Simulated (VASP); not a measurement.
The system is Ga.

```xyz
4
Lattice="2.0957 -3.5866 0.0000 2.0957 3.5866 0.0000 0.0000 0.0000 4.2118" Properties=species:S:1:pos:R:3 pbc="T T T"
Ga    2.0957   -2.4790    0.3507
Ga    2.0957   -1.1076    2.4565
Ga    2.0957    2.4790    3.8611
Ga    2.0957    1.1076    1.7552
```

```yaml
Program: VASP 6.6.1
Task: relaxation of cell and atoms
Functional: PBE
Potentials_or_basis: VASP PAW PBE potentials, recommended
Cutoff: 200 eV
k_mesh: 12 × 12 × 10
Occupations: gaussian, width 0.1 eV
Spin: no spin polarisation
```

At the start: pressure -59.4 GPa; volume 15.83 Å³/atom.

Task: Where does the relaxation end?

Result: After 31 steps the energy has fallen by 342.0 meV/atom and the volume is 14.00 Å³/atom (-11.5 %); space group Cmce (No. 64).

Step by step:
```tsv
step	energy change (eV)	largest force (eV/Å)	pressure (GPa)	volume (Å³)
1	0.0000	0.1465	-59.37	63.31
2	63.4444	6.7254	1252.11	23.34
3	-1.3564	0.0877	-4.78	56.59
4	-1.3643	0.0814	-1.40	56.19
5	-1.3651	0.0787	0.03	56.02
6	-1.3645	0.0765	1.22	55.88
7	-1.3510	0.2449	-5.02	56.59
8	-1.3674	0.0290	-0.63	56.09
9	-1.3667	0.0704	1.34	55.85
10	-1.3678	0.0425	0.01	56.00
11	-1.3678	0.0428	0.13	56.00
12	-1.3678	0.0426	0.09	56.00
13	-1.3679	0.0086	0.05	56.01
14	-1.3679	0.0069	0.05	56.01
15	-1.3679	0.0066	-0.15	56.03
16	-1.3679	0.0066	-0.09	56.02
17	-1.3679	0.0060	0.05	56.00
18	-1.3679	0.0062	0.03	56.01
19	-1.3679	0.0066	-0.01	56.01
20	-1.3679	0.0058	0.02	56.01
21	-1.3679	0.0051	-0.01	56.01
22	-1.3679	0.0039	-0.07	56.02
23	-1.3679	0.0037	-0.01	56.01
24	-1.3679	0.0035	0.01	56.01
25	-1.3679	0.0032	0.06	56.01
26	-1.3679	0.0033	-0.01	56.01
27	-1.3679	0.0032	0.04	56.01
28	-1.3679	0.0034	0.01	56.01
29	-1.3679	0.0032	0.02	56.01
30	-1.3679	0.0025	0.01	56.01
31	-1.3679	0.0009	0.00	56.01
```

Final structure:
```
Ga
1.0
     2.00223   -3.45998    0.00000
     2.00223    3.45998    0.00000
     0.00000    0.00000    4.04241
Ga
4
Direct
  0.84585 0.15415 0.08276
  0.65415 0.34585 0.58276
  0.15415 0.84585 0.91724
  0.34585 0.65415 0.41724
```

Caveat: the volume moved by -12 % from the deposited cell, more than functionals usually miss.

Cost: the PBE cell relaxation behind this (4 atoms in its input) needed 20 min on one MPI rank of AMD EPYC 7R13 (Zen 3). Command: `mpirun -np 1 vasp_std > vasp.out`. The host was shared, so the time is rough.

A closer look at the VASP input:

There is a fault in the input of the VASP run above. ENCUT = 200 eV lies below the default cutoff (ENMAX) of the Ga_d potential. An incomplete basis shows most in the stress, where it acts as a false pressure (Pulay stress), and so also in a relaxed cell. The usual choice for stresses is about 1.3 times the largest ENMAX.

So the calculation was run again with this line in the INCAR, and nothing else changed:

```
ENCUT = 380
```

|  | first run | second run |
| --- | --- | --- |
| relaxed volume per atom (Å³) | 14.00 | 20.34 |
| relaxed length of the first cell vector (Å) | 3.998 | 4.498 |
| relaxed length of the third cell vector (Å) | 4.042 | 4.590 |

With the change the relaxed volume per atom grows by 6.34 Å³ (45 %). As far as this setting goes, the second run's values are the better ones. But the second run ends far from its input cell, whose plane waves it kept, so it should be relaxed again from there. The other settings and the input cell are as before, and weren't tested.

Both runs used VASP 6.6.1, the later one in a build with local bug fixes that don't change this comparison. The second took 35 min on one core of an Intel Xeon Platinum 8375C, on a shared host.
